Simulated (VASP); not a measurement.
# CdBr2 (Fm-3m) in VASP: G0W0 quasiparticle levels with PBE

Aim: the G0W0 quasiparticle levels of CdBr2 with PBE.

Program: VASP 6.6.1. These are calculated values, not measurements. Logs are shortened: lines on timing, memory, paths and dates and some standing lists are left out, and cuts for length are marked.

### Step 1. The cell of the first run

Symmetry: Fm-3m, No. 225, cubic system. The conventional cell has a = 6.941 Å, b = 6.941 Å, c = 6.941 Å, α = 90.00°, β = 90.00°, γ = 90.00°. Cd (site symmetry m-3m) has 8 Br at 3.01 Å within 4.0 Å. Within 4.0 Å of Br (site symmetry -43m) lie 4 Cd at 3.01 Å and 6 Br at 3.47 Å.

### Step 2. G0W0 quasiparticle levels, PBE

The input, POSCAR:

```
CdBr2
1.0
    0.0000000000      3.4704294229      3.4704294229
    3.4704294229      0.0000000000      3.4704294229
    3.4704294229      3.4704294229      0.0000000000
Cd Br
1 2
Direct
    0.0000000000      0.0000000000      0.0000000000
    0.2500000000      0.2500000000      0.2500000000
    0.7500000000      0.7500000000      0.7500000000
```

The input, INCAR.step1:

```
SYSTEM = CdBr2
PREC = Accurate
ENCUT = 500
EDIFF = 1E-8
ISMEAR = 0
SIGMA = 0.01
LREAL = .False.
LASPH = .True.
NELM = 80
ALGO = Normal
LWAVE = .True.
LCHARG = .False.
GGA = PE
```

The input, INCAR.step2:

```
SYSTEM = CdBr2
PREC = Accurate
ENCUT = 500
EDIFF = 1E-8
ISMEAR = 0
SIGMA = 0.01
LREAL = .False.
LASPH = .True.
NELM = 1
ALGO = Exact
LWAVE = .True.
LCHARG = .False.
GGA = PE
NBANDS = 262
LOPTICS = .True.
ISTART = 1
```

The input, INCAR.step3:

```
SYSTEM = CdBr2
PREC = Accurate
ENCUT = 500
EDIFF = 1E-8
ISMEAR = 0
SIGMA = 0.01
LREAL = .False.
LASPH = .True.
ALGO = EVGW0
LWAVE = .False.
LCHARG = .False.
GGA = PE
NELMGW = 1
NBANDS = 262
ENCUTGW = 120.0
NOMEGA = 48
PRECFOCK = Fast
ISTART = 1
NBANDSGW = 21
```

The input, KPOINTS:

```
regular mesh
0
Gamma
  4 4 4
  0 0 0
```

Potentials or basis: VASP PAW PBE potentials, release 64 (Cd_GW, Br_GW).

The run is started by

```sh
$ cat potpaw_PBE.64/Cd_GW/POTCAR potpaw_PBE.64/Br_GW/POTCAR > POTCAR
$ cp INCAR.step1 INCAR
$ mpirun -np 1 vasp_std > vasp.out
$ cp INCAR.step2 INCAR
$ mpirun -np 1 vasp_std > vasp.out
$ cp INCAR.step3 INCAR
$ mpirun -np 1 vasp_std > vasp.out
```

OUTCAR:

```text
SYSTEM = CdBr2
   PREC = Accurate
   ENCUT = 500
   EDIFF = 1E-8
   ISMEAR = 0
   LREAL = .False.
   LASPH = .True.
   GGA = PE
   NELMGW = 1
   ENCUTGW = 120.0
   PRECFOCK = Fast
   ISTART = 1

 ion  position               nearest neighbor table
   1  0.000  0.000  0.000-   3 3.01   3 3.01   3 3.01   2 3.01   2 3.01   2 3.01   3 3.01   2 3.01

   2  0.250  0.250  0.250-   1 3.01   1 3.01   1 3.01   1 3.01
   3  0.750  0.750  0.750-   1 3.01   1 3.01   1 3.01   1 3.01

  LATTYP: Found a face centered cubic cell.
 ALAT       =     6.9408588458

  Lattice vectors:

 A1 = (   0.0000000000,   3.4704294229,   3.4704294229)
 A2 = (   3.4704294229,   0.0000000000,   3.4704294229)
 A3 = (   3.4704294229,   3.4704294229,   0.0000000000)

Analysis of symmetry for initial positions (statically):
=====================================================================
 Subroutine PRICEL returns:
 Original cell was already a primitive cell.

 Routine SETGRP: Setting up the symmetry group for a
 face centered cubic supercell.

 Subroutine GETGRP returns: Found 48 space group operations
 (whereof 48 operations were pure point group operations)
 out of a pool of 48 trial point group operations.

The static configuration has the point symmetry O_h .

Analysis of symmetry for dynamics (positions and initial velocities):
=====================================================================
 Subroutine PRICEL returns:
 Original cell was already a primitive cell.

 Routine SETGRP: Setting up the symmetry group for a
 face centered cubic supercell.

 Subroutine GETGRP returns: Found 48 space group operations
 (whereof 48 operations were pure point group operations)
 out of a pool of 48 trial point group operations.

The dynamic configuration has the point symmetry O_h .

 Subroutine INISYM returns: Found 48 space group operations
 (whereof 48 operations are pure point group operations),
 and found     1 'primitive' translations

----------------------------------------------------------------------------------------

                                     Primitive cell

  volume of cell :      83.5949

  direct lattice vectors                    reciprocal lattice vectors
     0.000000000  3.470429423  3.470429423    -0.144074389  0.144074389  0.144074389
     3.470429423  0.000000000  3.470429423     0.144074389 -0.144074389  0.144074389
     3.470429423  3.470429423  0.000000000     0.144074389  0.144074389 -0.144074389

  length of vectors
     4.907928357  4.907928357  4.907928357     0.249544162  0.249544162  0.249544162

  position of ions in fractional coordinates (direct lattice)
     0.000000000  0.000000000  0.000000000
     0.250000000  0.250000000  0.250000000
     0.750000000  0.750000000  0.750000000

  ion indices of the primitive-cell ions
   primitive index   ion index
                 1           1
                 2           2
                 3           3

----------------------------------------------------------------------------------------

 KPOINTS: regular mesh

Automatic generation of k-mesh.
 Grid dimensions read from file:
 generate k-points for:    4    4    4

 Generating k-lattice:

  Cartesian coordinates                     Fractional coordinates (reciprocal lattice)
    -0.036018597  0.036018597  0.036018597     0.250000000  0.000000000  0.000000000
     0.036018597 -0.036018597  0.036018597     0.000000000  0.250000000  0.000000000
     0.036018597  0.036018597 -0.036018597     0.000000000  0.000000000  0.250000000

  Length of vectors
     0.062386041  0.062386041  0.062386041

  Shift w.r.t. Gamma in fractional coordinates (k-lattice)
     0.000000000  0.000000000  0.000000000

 Subroutine IBZKPT returns following result:
 ===========================================

 Found      8 irreducible k-points:

 Following reciprocal coordinates:
            Coordinates               Weight
  0.000000  0.000000  0.000000      1.000000
  0.250000  0.000000  0.000000      8.000000
  0.500000  0.000000  0.000000      4.000000
  0.250000  0.250000  0.000000      6.000000
  0.500000  0.250000  0.000000     24.000000
 -0.250000  0.250000  0.000000     12.000000
  0.500000  0.500000  0.000000      3.000000
 -0.250000  0.500000  0.250000      6.000000
   k-points           NKPTS =      8   k-points in BZ     NKDIM =     64   number of bands    NBANDS=    262
   number of dos      NEDOS =    301   number of ions     NIONS =      3
   total plane-waves  NPLWV =  46656
   dimension x,y,z NGX =    36 NGY =   36 NGZ =   36
   dimension x,y,z NGXF=    72 NGYF=   72 NGZF=   72
   ions per type =               1   2
   NGX,Y,Z   is equivalent  to a cutoff of  12.19, 12.19, 12.19 a.u.
   NGXF,Y,Z  is equivalent  to a cutoff of  24.39, 24.39, 24.39 a.u.
 SYSTEM =  CdBr2
   PREC   = accura    normal or accurate (medium, high low for compatibility)
   ISTART =      1    job   : 0-new  1-cont  2-samecut
   ICHARG =      0    charge: 1-file 2-atom 10-const
   ISPIN  =      1    spin polarized calculation?
   LNONCOLLINEAR =      F non collinear calculations
   LSORBIT =      F    spin-orbit coupling
   LASPH  =      T    aspherical Exc in radial PAW
   ENCUT  =  500.0 eV  36.75 Ry    6.06 a.u.   8.95  8.95  8.95*2*pi/ulx,y,z
   NELM   =     60;   NELMIN=  2; NELMDL=  0     # of ELM steps
   EDIFF  = 0.1E-07   stopping-criterion for ELM
   LREAL  =      F    real-space projection
   EDIFFG = 0.1E-06   stopping-criterion for IOM
   NSW    =      0    number of steps for IOM
   IBRION =     -1    ionic relax: 0-MD 1-quasi-New 2-CG
   NFREE  =      0    steps in history (QN), initial steepest desc. (CG)
   ISIF   =      0    stress and relaxation
   ISYM   =      3    0-nonsym 1-usesym 2-fastsym
   POTIM  = 0.5000    time-step for ionic-motion
   TEBEG  =    0.0;   TEEND  =   0.0 temperature during run
   PSTRESS=    0.0 pullay stress
   NELECT =      26.0000    total number of electrons
   NUPDOWN=      -1.0000    fix difference up-down
   EMIN   =  10.00;   EMAX   =-10.00  energy-range for DOS
   EFERMI =   0.00;   METHOD = LEGACY
   ISMEAR =     0;   SIGMA  =   0.01  broadening in eV -4-tet -1-fermi 0-gaus
   EFERMI_NEDOS =   21; number of points for ismear=-14 and -15
   IALGO  =     38    algorithm
   IMIX   =      4    mixing-type and parameters
     AMIX     =   0.40;   BMIX     =  1.00
     AMIX_MAG =   1.60;   BMIX_MAG =  1.00
  volume/ion in A,a.u.               =      27.86       188.04
  Fermi-wavevector in a.u.,A,eV,Ry     =   1.109190  2.096066 16.739290  1.230303
  Thomas-Fermi vector in A             =   2.245727
   LORBIT       =      0    0 simple, 1 ext, 2 COOP (PROOUT), +10 PAW based schemes
   GGA     = PE    functional components
   LHFCALC =     T    Hartree Fock is set to
   PRECFOCK=fast      Normal, Fast or Accurate (Low or Medium for compatibility)
   ENCUT4O =  -1.0   cutoff for four orbital integrals eV
   NKREDX  =     1    reduce k-point grid by
   NKREDY  =     1    reduce k-point grid by
   NKREDZ  =     1    reduce k-point grid by
   AEXX    =    1.0000 exact exchange contribution
   HFSCREEN=    0.0000 screening length (either q_TF or 0.3 A-1)
   HFSCREENC=   0.0000 screening length for correlation (either q_TF or 0.3 A-1)
   ENCUTFOCK=  -1.0 apply spherical cutoff to Coloumb kernel
   IVDW    =     0    specifies the selected vdW correction
   LEPSILON=     F    determine dielectric tensor
   LRPA    =     F    only Hartree local field effects (RPA)
   LRPAFORCE           =     F    calculate RPA forces
   ENCUTGW             = 120.0    cutoff for response function in eV
   ENCUTGWSOFT         =  96.0    soft cutoff for Coulomb kernel in GW response function in eV
   ENCUTLF             =  -1.0    cutoff for local field effects
   NELMGW              =     1    number of iterations in solving QP/BSE equation
   NELMHF              =     1    number of iterations in the inner HF iteration
   NKREDLFX            =     1    NKREDLFY  =   1   NKREDLFZ  =   1
 non-spin polarized calculation
 Gauss-broadening in eV      SIGMA  =   0.01
  energy-cutoff  :      500.00
  volume of cell :       83.59
 maximum number of plane-waves:      2148
  NGX = 20; NGY = 20; NGZ = 20
   NGX = 17   NGY = 17   NGZ = 17
 maximum number of plane-waves:       259
 NGX is ok and might be reduce to    18

 QP shifts <psi_nk| G(iteration)W_0 |psi_nk>: iteration 1
 for sc-GW calculations column KS-energies equals QP-energies in previous step
 and V_xc(KS)=  KS-energies - (<T + V_ion + V_H > + <T+V_H+V_ion>^1  + <V_x>^1)

 k-point   1 :       0.0000    0.0000    0.0000
  band No.  KS-energies  QP-energies   sigma(KS)   V_xc(KS)     V^pw_x(r,r')   Z            occupation Imag(sigma)

      1     -12.8189     -13.2474     -14.2254     -13.5129     -21.9064       0.6015       2.0000       1.3769
      2     -11.4533     -11.8701     -15.1216     -14.4556     -22.3270       0.6259       2.0000       1.1038
      3      -6.1640      -8.2685     -18.2383     -15.2009     -23.0636       0.6928       2.0000       0.3267
      4      -6.1640      -8.2685     -18.2383     -15.2009     -23.0636       0.6928       2.0000       0.3267
      5      -6.1640      -8.2685     -18.2383     -15.2009     -23.0636       0.6928       2.0000       0.3267
      6      -5.9565      -8.1004     -18.5548     -15.4698     -23.2663       0.6950       2.0000       0.2432
[... 13 lines left out ...]
     20      10.1900       9.9722      -6.3416      -6.0634      -1.7723       0.7831       0.0000      -0.2465
     21      16.4994      16.7828      -8.2827      -8.6506      -2.8113       0.7702       0.0000      -0.6468

 k-point   2 :       0.2500    0.0000    0.0000
  band No.  KS-energies  QP-energies   sigma(KS)   V_xc(KS)     V^pw_x(r,r')   Z            occupation Imag(sigma)

      1     -12.6147     -13.0518     -14.3718     -13.6464     -21.9657       0.6025       2.0000       1.3217
      2     -11.6697     -12.1047     -14.9998     -14.3029     -22.2680       0.6242       2.0000       1.1333
      3      -6.1303      -8.2512     -18.3078     -15.2593     -23.1275       0.6957       2.0000       0.3200
      4      -6.1303      -8.2512     -18.3078     -15.2593     -23.1275       0.6957       2.0000       0.3200
      5      -5.9936      -8.1178     -18.4829     -15.4369     -23.2853       0.6974       2.0000       0.3046
      6      -5.9573      -8.0994     -18.5511     -15.4662     -23.2656       0.6943       2.0000       0.2453
[... 13 lines left out ...]
     20      11.8729      11.8246      -7.2553      -7.1922      -2.4232       0.7667       0.0000      -0.2869
     21      13.6173      13.8560      -7.9453      -8.2512      -3.0168       0.7802       0.0000      -0.3808
[... 108 lines left out ...]
      5      -6.0186      -8.1346     -18.3394     -15.2829     -23.0473       0.6923       2.0000       0.2624
      6      -5.9357      -8.0903     -18.5962     -15.5056     -23.3129       0.6972       2.0000       0.2435
[... 13 lines left out ...]
     20      11.5009      11.8331      -9.0206      -9.4550      -4.5036       0.7647       0.0000      -0.1588
     21      13.4959      13.6405      -7.9276      -8.1171      -3.1845       0.7635       0.0000      -0.2765

 k-point   8 :      -0.2500    0.5000    0.2500
  band No.  KS-energies  QP-energies   sigma(KS)   V_xc(KS)     V^pw_x(r,r')   Z            occupation Imag(sigma)

      1     -12.1083     -12.5507     -14.7490     -14.0237     -22.1587       0.6099       2.0000       1.2041
      2     -12.1083     -12.5507     -14.7490     -14.0237     -22.1587       0.6099       2.0000       1.2041
      3      -6.0267      -8.1746     -18.5312     -15.4508     -23.3441       0.6973       2.0000       0.2944
      4      -5.9940      -8.1185     -18.4297     -15.3602     -23.1418       0.6921       2.0000       0.2555
      5      -5.9549      -8.0949     -18.5392     -15.4562     -23.2543       0.6941       2.0000       0.2476
      6      -5.9372      -8.0743     -18.5742     -15.5129     -23.3679       0.6981       2.0000       0.2944
[... 13 lines left out ...]
     20      12.3061      12.6646      -9.3680      -9.8439      -4.5273       0.7532       0.0000      -0.2347
     21      13.0595      13.2039      -8.1967      -8.3854      -3.2850       0.7654       0.0000      -0.3476
```

Wall time 9.4 min (1 thread of Intel Xeon 6975P-C (Granite Rapids), shared host); peak memory 1.1 GiB.

Results:

```yaml
Band_gap_on_the_k_mesh_mean-field_level: 0.30 eV, indirect (least direct gap 1.21 eV)
Quasiparticle_gap: 1.21 eV
Least_direct_quasiparticle_gap: 2.15 eV
```

Caveat: screening cutoff and mesh are small and nothing is extrapolated, so the quasiparticle values aren't converged.

Refining the calculation:

The output of the VASP run above holds a warning:

```
Automatic setting of frequency mesh for GW failed. Frequency mesh
properly not suitable for determining QP energies. Consider
increasing number of kpoints.
```

The frequency grid, with NOMEGA = 48 and OMEGAMAX left to VASP, is too coarse for a Kohn–Sham gap of 0.30 eV. The warning speaks of k-points, but it appears when OMEGAMAX/NOMEGA is more than about half the Kohn–Sham gap, and a denser frequency grid ends it on the same k mesh.

The run was repeated with these lines in the INCAR, and nothing else changed:

```
NOMEGA = 224
OMEGAMAX = 30
```

The warning no longer appears. A third run, with NOMEGA = 336, tests whether that is enough.

|  | first run | second run | third run |
| --- | --- | --- | --- |
| quasiparticle gap (eV) | 1.21 | 1.22 | 1.21 |
| least direct quasiparticle gap (eV) | 2.15 | 2.15 | 2.14 |

Here the coarse grid did little harm: the three values of the gap lie within 0.01 eV, and those of the direct gap within 0.01 eV. That could only be known by checking. The k mesh, the bands and the response cutoff are unchanged, so this says nothing about their convergence.

All runs used VASP 6.6.1, the later ones in a build with local bug fixes that don't change this comparison. The second took 13 min on one core of an Intel Xeon 6975P-C, on a shared host.
